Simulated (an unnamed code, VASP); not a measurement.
# MoS2 in two plane-wave programs

One calculation is typed for both programs; each brings its own data sets. How far apart do they land? The cell is taken from a series of runs on this material, whose earlier steps may have relaxed, scaled, displaced or heated it; both programs get it as it stands.

Calculated with the unnamed code; plane waves, with VASP 6.6.1 beside it; PBE.

**1. Set-up**

It takes space group P6_3/mmc (No. 194, hexagonal). Conventional cell: a = 3.185 Å, b = 3.185 Å, c = 12.324 Å, α = 90.00°, β = 90.00°, γ = 120.00°. Nearest to Mo lie 6 S at 2.41 Å. S has 3 Mo at 2.41 Å nearest. Farther neighbours and most contacts between anions are not listed.

Coordinates:

```
Mo S
1.0
     3.18485    0.00000    0.00000
    -1.59242    2.75816    0.00000
     0.00000    0.00000   12.32400
Mo S
2 4
Cartesian
  0.0000 1.8388 3.0810
  1.5924 0.9194 9.2430
  0.0000 1.8388 7.6863
  1.5924 0.9194 1.5243
  0.0000 1.8388 10.7997
  1.5924 0.9194 4.6377
```

**2. VASP: G0W0 gap, PBE**

Quasiparticle shifts depend on high empty states and on the cores, so they are the hardest test of two PAW sets.

Lines of VASP's logs that name or quote its potential files are left out.

The run reads the wave functions of an earlier VASP run, which isn't shown here.

The input, INCAR:

```
SYSTEM = MoS2
PREC = Accurate
ENCUT = 370
ISMEAR = 0
SIGMA = 0.01
LREAL = .FALSE.
GGA = PE
NBANDS = 432
LASPH = .TRUE.
ALGO = EVGW0
NELMGW = 1
ENCUTGW = 140
NOMEGA = 64
PRECFOCK = Fast
NBANDSGW = 40
LWAVE = .FALSE.
LCHARG = .FALSE.
```

The input, POSCAR:

```
MoS2
1.0
    3.1848450000      0.0000000000      0.0000000000
   -1.5924225000      2.7581566771      0.0000000000
    0.0000000000      0.0000000000     12.3240000000
Mo S
2 4
Direct
    0.3333333333      0.6666666667      0.2500000000
    0.6666666667      0.3333333333      0.7500000000
    0.3333333333      0.6666666667      0.6236850082
    0.6666666667      0.3333333333      0.1236850082
    0.3333333333      0.6666666667      0.8763149918
    0.6666666667      0.3333333333      0.3763149918
```

The input, KPOINTS:

```
Automatic mesh
0
Gamma
6 6 2
0 0 0
```

PAW data sets: Mo_sv_GW and S_GW (PBE family, release 64).

Run with:

```sh
> mpirun -np 8 vasp_std
```

Numbers of over 12 decimals in the logs are rounded to 6 here.

The log of the run:

```text
[banner, memory and clock lines left out]
running    8 mpi-ranks, on    1 nodes
 distrk:  each k-point on    8 cores,    1 groups
 distr:  one band on    1 cores,    8 groups

 POSCAR found type information on POSCAR MoS
 POSCAR found :  2 types and       6 ions
|                                                                             |
|           W    W    AA    RRRRR   N    N  II  N    N   GGGG   !!!           |
|           W    W   A  A   R    R  NN   N  II  NN   N  G    G  !!!           |
|           W    W  A    A  R    R  N N  N  II  N N  N  G       !!!           |
|           W WW W  AAAAAA  RRRRR   N  N N  II  N  N N  G  GGG   !            |
|           WW  WW  A    A  R   R   N   NN  II  N   NN  G    G                |
|           W    W  A    A  R    R  N    N  II  N    N   GGGG   !!!           |
|                                                                             |
|     For optimal performance we recommend to set                             |
|       NCORE = 2 up to number-of-cores-per-socket                            |
|     NCORE specifies how many cores store one orbital (NPAR=cpu/NCORE).      |
|     This setting can greatly improve the performance of VASP for DFT.       |
|     The default, NCORE=1 might be grossly inefficient on modern             |
|     multi-core architectures or massively parallel machines. Do your [...]  |
|     Unfortunately you need to use the default for GW and RPA                |
|     calculations (for HF NCORE is supported but not extensively tested      |
|     yet).                                                                   |
|                                                                             |

|                                                                             |
|           W    W    AA    RRRRR   N    N  II  N    N   GGGG   !!!           |
|           W    W   A  A   R    R  NN   N  II  NN   N  G    G  !!!           |
|           W    W  A    A  R    R  N N  N  II  N N  N  G       !!!           |
|           W WW W  AAAAAA  RRRRR   N  N N  II  N  N N  G  GGG   !            |
|           WW  WW  A    A  R   R   N   NN  II  N   NN  G    G                |
|           W    W  A    A  R    R  N    N  II  N    N   GGGG   !!!           |
|                                                                             |
|     The default for ENCUTGWSOFT is different in this version of VASP.       |
|     please manually set ENCUTGWSOFT =140 in the INCAR file.                 |
|                                                                             |

 LDA part: xc-table for (Slater+PW92), standard interpolation
 found WAVECAR, reading the header
 POSCAR, INCAR and KPOINTS ok, starting setup
 FFT: planning ... GRIDC
 FFT: planning ... GRID_SOFT
 FFT: planning ... GRID
 reading WAVECAR
 the WAVECAR file was read successfully
 initial charge from wavefunction

 The Fermi energy was updated, please check that it is located mid-gap
 values below the HOMO (VB) or above the LUMO (CB) will cause erroneous energies
 E-fermi :   7.8223

 calculate exact exchange contribution
 the WAVEDER file was read successfully
|                                                                             |
|           W    W    AA    RRRRR   N    N  II  N    N   GGGG   !!!           |
|           W    W   A  A   R    R  NN   N  II  NN   N  G    G  !!!           |
|           W    W  A    A  R    R  N N  N  II  N N  N  G       !!!           |
|           W WW W  AAAAAA  RRRRR   N  N N  II  N  N N  G  GGG   !            |
|           WW  WW  A    A  R   R   N   NN  II  N   NN  G    G                |
|           W    W  A    A  R    R  N    N  II  N    N   GGGG   !!!           |
|                                                                             |
|     Automatic setting of frequency mesh for GW failed. Frequency mesh       |
|     properly not suitable for determining QP energies. Consider             |
|     increasing number of kpoints.                                           |
|                                                                             |

energies w=
    0.000    0.000    0.691    0.000    1.381    0.000    2.067    0.000
    2.749    0.000    3.425    0.000    4.094    0.000    4.755    0.000
    5.408    0.000    6.051    0.000    6.686    0.000    7.312    0.000
    7.929    0.000    8.538    0.000    9.139    0.000    9.733    0.000
   10.321    0.000   10.904    0.000   11.483    0.000   12.059    0.000
   12.632    0.000   13.205    0.000   13.779    0.000   14.355    0.000
   14.934    0.000   15.519    0.000   16.110    0.000   16.710    0.000
   17.320    0.000   17.942    0.000   18.580    0.000   19.234    0.000
   19.908    0.000   20.606    0.000   21.330    0.000   22.084    0.000
   22.872    0.000   23.700    0.000   24.573    0.000   25.497    0.000
   26.480    0.000   27.530    0.000   28.658    0.000   29.877    0.000
   31.202    0.000   32.648    0.000   34.239    0.000   36.000    0.000
   37.966    0.000   40.177    0.000   42.689    0.000   45.567    0.000
   48.906    0.000   52.828    0.000   57.504    0.000   63.174    0.000
   70.196    0.000   79.112    0.000   90.800    0.000  106.772    0.000
  129.875    0.000  166.180    0.000  231.364    0.000  382.121    0.000
 responsefunction array rank=     432
 LDA part: xc-table for (Slater+PW92), standard interpolation

 allocating   8 responsefunctions rank=   432
 shmem allocating  64 responsefunctions rank=   432
 response function shared by NCSHMEM nodes    1
 Doing            8  frequencies on each core in blocks of           64
NQ=   1    0.0000    0.0000    0.0000,
|.........|.........|.........|.........|.........|.........|.........|.........
 performed       2003000 updates of chi_q(r,r)
 total number of BLAS operations       2577.84 Gflops
NQ=   2    0.1667    0.0000    0.0000,
|.........|.........|.........|.........|.........|.........|.........|.........
 performed       5596000 updates of chi_q(r,r)
 total number of BLAS operations       7108.99 Gflops
NQ=   3    0.3333    0.0000    0.0000,
|.........|.........|.........|.........|.........|.........|.........|.........
 performed       9189000 updates of chi_q(r,r)
 total number of BLAS operations      11731.91 Gflops
NQ=   4    0.5000    0.0000    0.0000,
|.........|.........|.........|.........|.........|.........|.........|.........
 performed      11884000 updates of chi_q(r,r)
 total number of BLAS operations      15427.35 Gflops
NQ=   5    0.1667    0.1667    0.0000,
|.........|.........|.........|.........|.........|.........|.........|.........
 performed      15477000 updates of chi_q(r,r)
 total number of BLAS operations      20096.49 Gflops
NQ=   6    0.3333    0.1667    0.0000,
|.........|.........|.........|.........|.........|.........|.........|.........
 performed      19485000 updates of chi_q(r,r)
 total number of BLAS operations      25539.69 Gflops
NQ=   7    0.3333    0.3333    0.0000,
|.........|.........|.........|.........|.........|.........|.........|.........
 performed      21834000 updates of chi_q(r,r)
 total number of BLAS operations      28714.73 Gflops
NQ=   8    0.0000    0.0000    0.5000,
|.........|.........|.........|.........|.........|.........|.........|.........
 performed      23837000 updates of chi_q(r,r)
 total number of BLAS operations      31078.63 Gflops
NQ=   9    0.1667    0.0000    0.5000,
|.........|.........|.........|.........|.........|.........|.........|.........
 performed      27430000 updates of chi_q(r,r)
 total number of BLAS operations      35586.98 Gflops
NQ=  10    0.3333    0.0000    0.5000,
|.........|.........|.........|.........|.........|.........|.........|.........
 performed      31023000 updates of chi_q(r,r)
 total number of BLAS operations      40419.74 Gflops
NQ=  11    0.5000    0.0000    0.5000,
|.........|.........|.........|.........|.........|.........|.........|.........
 performed      33718000 updates of chi_q(r,r)
 total number of BLAS operations      44150.98 Gflops
NQ=  12    0.1667    0.1667    0.5000,
|.........|.........|.........|.........|.........|.........|.........|.........
 performed      37311000 updates of chi_q(r,r)
 total number of BLAS operations      48659.33 Gflops
NQ=  13    0.3333    0.1667    0.5000,
|.........|.........|.........|.........|.........|.........|.........|.........
 performed      41319000 updates of chi_q(r,r)
 total number of BLAS operations      54208.73 Gflops
NQ=  14    0.3333    0.3333    0.5000,
|.........|.........|.........|.........|.........|.........|.........|.........
 performed      43668000 updates of chi_q(r,r)
 total number of BLAS operations      57619.76 Gflops
 resolving degeneracies of screened two electron integrals

 calculate QP shifts <psi_nk| G(iteration)W_0 |psi_nk>: iteration 1
 entering main loop
```

From OUTCAR (step 2):

```text
ion  position               nearest neighbor table
   1  0.333  0.667  0.250-   4 2.41   6 2.41   4 2.41   6 2.41   4 2.41   6 2.41
   2  0.667  0.333  0.750-   3 2.41   5 2.41   3 2.41   5 2.41   3 2.41   5 2.41
   3  0.333  0.667  0.624-   2 2.41   2 2.41   2 2.41
   4  0.667  0.333  0.124-   1 2.41   1 2.41   1 2.41
   5  0.333  0.667  0.876-   2 2.41   2 2.41   2 2.41
   6  0.667  0.333  0.376-   1 2.41   1 2.41   1 2.41

  LATTYP: Found a hexagonal cell.
 ALAT       =     3.1848450000
 C/A-ratio  =     3.8695760704

 Subroutine GETGRP returns: Found 24 space group operations
 (whereof 12 operations were pure point group operations)

The static configuration has the point symmetry D_3d.
 The point group associated with its full space group is D_6h.

 Found     14 irreducible k-points:

   k-points           NKPTS =     14   k-points in BZ     NKDIM =     72   number of bands    NBANDS=    432

   dimension x,y,z NGX =    20 NGY =   20 NGZ =   80
   dimension x,y,z NGXF=    40 NGYF=   40 NGZF=  160

   ENCUT  =  370.0 eV  27.19 Ry    5.21 a.u.   5.00  5.00 19.33*2*pi/ulx,y,z

   NELECT =      52.0000    total number of electrons

  energy-cutoff  :      370.00
  volume of cell :      108.26
      direct lattice vectors                 reciprocal lattice vectors
     3.184845000  0.000000000  0.000000000     0.313987023  0.181280492  0.000000000
    -1.592422500  2.758156677  0.000000000     0.000000000  0.362560984  0.000000000
     0.000000000  0.000000000 12.324000000     0.000000000  0.000000000  0.081142486

 k-points in reciprocal lattice and weights: Automatic mesh
   0.00000000  0.00000000  0.00000000       0.014
   0.16666667  0.00000000  0.00000000       0.083
   0.33333333  0.00000000  0.00000000       0.083
   0.50000000  0.00000000  0.00000000       0.042
   0.16666667  0.16666667  0.00000000       0.083
   0.33333333  0.16666667  0.00000000       0.167
   0.33333333  0.33333333  0.00000000       0.028
   0.00000000  0.00000000  0.50000000       0.014
   0.16666667  0.00000000  0.50000000       0.083
[...]
0.33333333  0.16666667  0.50000000       0.167
   0.33333333  0.33333333  0.50000000       0.028

 E-fermi :   7.8223

 QP shifts <psi_nk| G(iteration)W_0 |psi_nk>: iteration 1
 for sc-GW calculations column KS-energies equals QP-energies in previous step
 and V_xc(KS)=  KS-energies - (<T + V_ion + V_H > + <T+V_H+V_ion>^1  + <V_x>^1)
 k-point   1 :       0.0000    0.0000    0.0000
  band No.  KS-energies  QP-energies   sigma(KS)   V_xc(KS)     V^pw_x(r,r')   Z            occupation Imag(sigma)
    ...
     23       5.1592       4.9752     -16.2843     -16.0372     -17.6856       0.7446       2.0000       0.1884
     24       6.1937       5.7204     -14.4022     -13.7722     -16.1734       0.7513       2.0000       0.1902
     25       6.2726       6.1515     -15.4603     -15.2977     -16.3612       0.7443       2.0000       0.1599
     26       7.3814       7.3118     -16.3808     -16.2872     -16.8125       0.7432       2.0000       0.1014
     27       9.4021       9.8467     -15.0296     -15.6243     -10.8965       0.7475       0.0000      -0.2173
     28       9.4021       9.8467     -15.0296     -15.6243     -10.8965       0.7475       0.0000      -0.2173
     29       9.4278       9.8631     -14.9436     -15.5264     -10.7871       0.7470       0.0000      -0.2195
     30       9.4278       9.8631     -14.9436     -15.5264     -10.7871       0.7470       0.0000      -0.2195
    ...

 k-point   2 :       0.1667    0.0000    0.0000
  band No.  KS-energies  QP-energies   sigma(KS)   V_xc(KS)     V^pw_x(r,r')   Z            occupation Imag(sigma)
    ...
     23       5.2872       4.8471     -14.3708     -13.7841     -16.2192       0.7501       2.0000       0.2117
     24       6.1976       5.7424     -14.4016     -13.7955     -16.1474       0.7511       2.0000       0.1860
     25       6.2108       6.1080     -15.7705     -15.6318     -16.7516       0.7414       2.0000       0.1640
     26       6.5966       6.4898     -15.9043     -15.7609     -16.7091       0.7449       2.0000       0.1390
     27       8.8425       9.2015     -14.7155     -15.1962     -10.7653       0.7468       0.0000      -0.2074
     28       9.1736       9.6603     -15.2447     -15.8919     -10.9581       0.7520       0.0000      -0.2143
     29       9.1825       9.5719     -15.1165     -15.6421     -11.1608       0.7409       0.0000      -0.2229
     30       9.3965       9.7991     -15.3196     -15.8643     -11.2177       0.7391       0.0000      -0.2419
    ...

 k-point   3 :       0.3333    0.0000    0.0000
  band No.  KS-energies  QP-energies   sigma(KS)   V_xc(KS)     V^pw_x(r,r')   Z            occupation Imag(sigma)
    ...
     23       5.3219       5.0101     -15.3692     -14.9507     -17.1498       0.7451       2.0000       0.2114
     24       5.3410       4.8980     -14.5768     -13.9792     -16.6331       0.7414       2.0000       0.2311
     25       5.5712       5.4026     -15.1312     -14.9052     -16.3433       0.7462       2.0000       0.1945
     26       5.8202       5.6798     -15.5263     -15.3379     -16.6793       0.7448       2.0000       0.1812
     27       8.7441       9.1870     -15.5197     -16.1163     -11.3866       0.7424       0.0000      -0.2171
     28       8.8005       9.3065     -16.2651     -16.9505     -12.1455       0.7383       0.0000      -0.2180
     29       8.9525       9.4579     -16.3576     -17.0442     -12.1781       0.7360       0.0000      -0.2279
     30       9.4361       9.9158     -16.1752     -16.8279     -11.7731       0.7348       0.0000      -0.2684
    ...

 k-point   4 :       0.5000    0.0000    0.0000
  band No.  KS-energies  QP-energies   sigma(KS)   V_xc(KS)     V^pw_x(r,r')   Z            occupation Imag(sigma)
    ...
     23       5.5616       5.1513     -14.6120     -14.0642     -16.4151       0.7491       2.0000       0.2007
     24       5.7516       5.3621     -14.8206     -14.3013     -16.5345       0.7501       2.0000       0.1904
     25       5.9498       5.6506     -14.3945     -13.9988     -15.5745       0.7561       2.0000       0.1678
     26       6.0843       5.8686     -15.0146     -14.7274     -16.1024       0.7511       2.0000       0.1626
     27       8.8797       9.4971     -17.4864     -18.3314     -13.0642       0.7306       0.0000      -0.2393
     28       8.9257       9.5398     -17.4740     -18.3149     -13.0251       0.7303       0.0000      -0.2432
     29       9.3008       9.8505     -16.8883     -17.6418     -12.2814       0.7294       0.0000      -0.2780
     30       9.5356      10.1011     -17.2613     -18.0397     -12.5261       0.7266       0.0000      -0.3005
    ...

[... 4 further parts left out ...]
```

**Rerun on a finer frequency grid**

The log of VASP's run of step 2 holds a warning that should have been acted on:

```text
 -----------------------------------------------------------------------------
|                                                                             |
|           W    W    AA    RRRRR   N    N  II  N    N   GGGG   !!!           |
|           W    W   A  A   R    R  NN   N  II  NN   N  G    G  !!!           |
|           W    W  A    A  R    R  N N  N  II  N N  N  G       !!!           |
|           W WW W  AAAAAA  RRRRR   N  N N  II  N  N N  G  GGG   !            |
|           WW  WW  A    A  R   R   N   NN  II  N   NN  G    G                |
|           W    W  A    A  R    R  N    N  II  N    N   GGGG   !!!           |
|                                                                             |
|     Automatic setting of frequency mesh for GW failed. Frequency mesh       |
|     properly not suitable for determining QP energies. Consider             |
|     increasing number of kpoints.                                           |
|                                                                             |
 -----------------------------------------------------------------------------
```

With NOMEGA = 64 and the range left to VASP, the grid reaches 382 eV, and near 10 eV its points lie 0.59 eV apart. Its first step, 0.69 eV, is too large beside a starting gap of 0.88 eV. The warning suggests more k points, but the grid itself can be refined on the same mesh. Unless CSHIFT is set, fewer frequencies also mean a wider broadening of the response, and a wide broadening shifts the quasiparticle levels.

The rerun takes more frequencies, sets the end of the grid's dense part (OMEGAMAX), and fixes CSHIFT so that grid and broadening can be tested one at a time. After a fresh ground state and empty bands, the GW step runs with these changes:

```diff
-NOMEGA = 64
+NOMEGA = 384
+MAXMEM = 1400
+OMEGAMAX = 30
+CSHIFT = 0.2
```

MAXMEM only caps each rank's memory. Started by `mpirun -np 16 vasp_std`, it gives these band edges in OUTCAR:

```text
 k-point   1 :       0.0000    0.0000    0.0000
  band No.  KS-energies  QP-energies   sigma(KS)   V_xc(KS)     V^pw_x(r,r')   Z            occupation Imag(sigma)
    ...
     26       7.3814       7.3315     -16.3549     -16.2872     -16.8125       0.7369       2.0000       0.0164
    ...
 k-point   5 :       0.1667    0.1667    0.0000
  band No.  KS-energies  QP-energies   sigma(KS)   V_xc(KS)     V^pw_x(r,r')   Z            occupation Imag(sigma)
    ...
     27       8.2632       8.5612     -14.6307     -15.0306     -10.8098       0.7453       0.0000      -0.0379
```

One finer run alone wouldn't show convergence, so it is part of a series:

| run | NOMEGA | OMEGAMAX (eV) | CSHIFT (eV) | spacing near 10 eV (eV) | grid warning | gap (eV) |
| --- | --- | --- | --- | --- | --- | --- |
| first run | 64 | default | default | 0.59 | yes | 1.310 |
| the same again | 64 | default | default | 0.59 | yes | 1.310 |
| test | 192 | 30 | 0.4 | 0.31 | no | 1.242 |
| test | 192 | 30 | 0.2 | 0.31 | no | 1.230 |
| rerun | 384 | 30 | 0.2 | 0.15 | no | 1.230 |

Doubling the grid from 192 to 384 points moves the gap by under 1 meV, and the warning is gone. Halving the broadening from 0.4 to 0.2 eV moves it by 12 meV. That leaves about 0.02 eV of doubt from the frequency integration. The first run was on 8 MPI ranks of AMD EPYC 9R45 (Zen 5), shared host. The new runs used another build of VASP 6.6.1, on 16 MPI ranks of AMD EPYC (Zen 3) in a virtual machine, shared host.

The quasiparticle gap on this mesh is 1.23 eV, not 1.31 eV: the first grid put it 0.08 eV (7 %) too high. The smallest direct gap goes from 2.10 to 2.03 eV. Anything else that rests on VASP's first quasiparticle levels still carries the first grid's error. The reruns keep the bands, response cutoff and k mesh of the first, so they say nothing about convergence in those.

(Part 1 of 2 ends here.)

[Lines on the potential files, build, host, timing and source positions are cut from VASP's logs without a mark.]

[Logs are printed without paths, hosts, clocks, repeated set-up lines and the standing remarks that a program may print on its own settings, such as how far it seeks lower states.]

[Hosts, paths, dates, database ids (printed as entryN), source tags and the programs' standing remarks are cut or masked in the printed files.]

[VASP runs that did not converge can be left out without a line of their own.]
